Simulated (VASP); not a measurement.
Crystal: Ga3Sb.

```
Ga Sb
1.0
     4.22415    0.05135    0.07449
     0.10271    8.60563   -0.01658
     0.08387   -0.00933    4.70317
Ga Sb
6 2
Direct
  0.99353 0.26104 0.51859
  0.01554 0.77313 0.47459
  0.60355 0.00341 0.52919
  0.44607 0.52775 0.50933
  0.98479 0.02366 0.05267
  0.97711 0.49583 0.03573
  0.54981 0.21941 0.99379
  0.49693 0.72713 0.94888
```

The cell was built by a generator and needn't be a form met in nature.

* Program: VASP 6.6.1
* Task: relaxation of cell and atoms
* Functional: PBE
* Potentials or basis: VASP PAW PBE potentials, release 64 (Ga_d, Sb)
* Cutoff: 520 eV
* k mesh: 5 × 3 × 5
* Occupations: gaussian, width 0.15 eV
* Spin: no spin polarisation

At the start: pressure 4.7 GPa; volume 21.36 Å³/atom.

Problem. How do energy, volume and symmetry change on relaxing?

Solution. Over 46 steps the energy falls by 104.5 meV/atom and the volume is 22.08 Å³/atom (+3.4 %); space group P1 (No. 1, to 0.05 Å).

The path:
```
step  energy change (eV)  largest force (eV/Å)  pressure (GPa)  volume (Å³)
   1              0.0000                2.4981            4.66       170.89
   3             -0.6013                0.4090           -1.42       186.94
   5             -0.7097                0.2717            1.26       175.51
   7             -0.7477                0.2319            0.19       177.67
   9             -0.7664                0.1857           -0.26       178.94
  11             -0.7811                0.1580            0.14       177.47
  13             -0.7872                0.1479            0.76       175.93
  15             -0.7871                0.1383            0.21       176.05
  17             -0.8044                0.1217            0.00       177.13
  19             -0.8177                0.0812           -0.18       177.28
  21             -0.8263                0.0595            0.06       176.15
  23             -0.8266                0.0699            0.11       176.00
  25             -0.8266                0.0711           -0.03       175.83
  27             -0.8265                0.0705            0.24       175.78
  29             -0.8289                0.0750           -0.05       177.27
  31             -0.8310                0.0519           -0.37       177.89
  33             -0.8322                0.0399           -0.36       177.81
  35             -0.8334                0.0453           -0.06       177.16
  37             -0.8341                0.0418           -0.10       176.92
  39             -0.8345                0.0553           -0.18       176.67
  41             -0.8345                0.0572            0.05       176.64
  43             -0.8350                0.0374           -0.09       176.64
  45             -0.8360                0.0306           -0.11       176.83
  46             -0.8363                0.0262           -0.07       176.66
```

Final structure:
```xyz
8
Lattice="4.1611 -0.0053 0.0895 -0.0097 8.7036 0.0045 0.0991 0.0035 4.8802" Properties=species:S:1:pos:R:3 pbc="T T T"
Ga    0.0865    2.3511    2.4909
Ga    0.1423    6.7105    2.4313
Ga    2.1878    0.1507    2.5540
Ga    2.1388    4.4493    2.5012
Ga   -0.0028    8.6254    0.2112
Ga    0.0109    4.2928    0.2033
Sb    2.1913    2.0826    4.8759
Sb    2.2110    6.4283    4.7624
```

Cost: the PBE cell relaxation behind this (8 atoms in its input) needed 19 min of wall time on 4 MPI ranks of Intel Xeon Platinum 8259CL (Skylake/Cascade Lake). Launch command: `mpirun -np 4 vasp_std > vasp.out`. The host was shared with other jobs, which can slow a run.

Refining the calculation:

There is a warning in the output of the VASP run above:

```
You have a (more or less) 'small supercell' and for smaller cells
it is recommended to use the reciprocal-space projection scheme!
The real-space optimization is not efficient for small cells and it
is also less accurate ...
Therefore, set LREAL=.FALSE. in the INCAR file.
```

LREAL = Auto evaluates the projectors on a real-space grid. That approximation is meant to save time in large cells, and LREAL = .FALSE. avoids its error.

The run was repeated with this line in the INCAR, and nothing else changed:

```
LREAL = .FALSE.
```

The warning no longer appears.

|  | first run | second run |
| --- | --- | --- |
| relaxed volume per atom (Å³) | 22.08 | 22.03 |
| relaxed length of the second cell vector (Å) | 8.704 | 8.707 |

Here the values hardly move, which could only be known by checking.

Both runs used VASP 6.6.1, the later one in a build with local bug fixes that don't change this comparison. The second took 37 min on one core of an Intel Xeon 6975P-C, on a shared host.
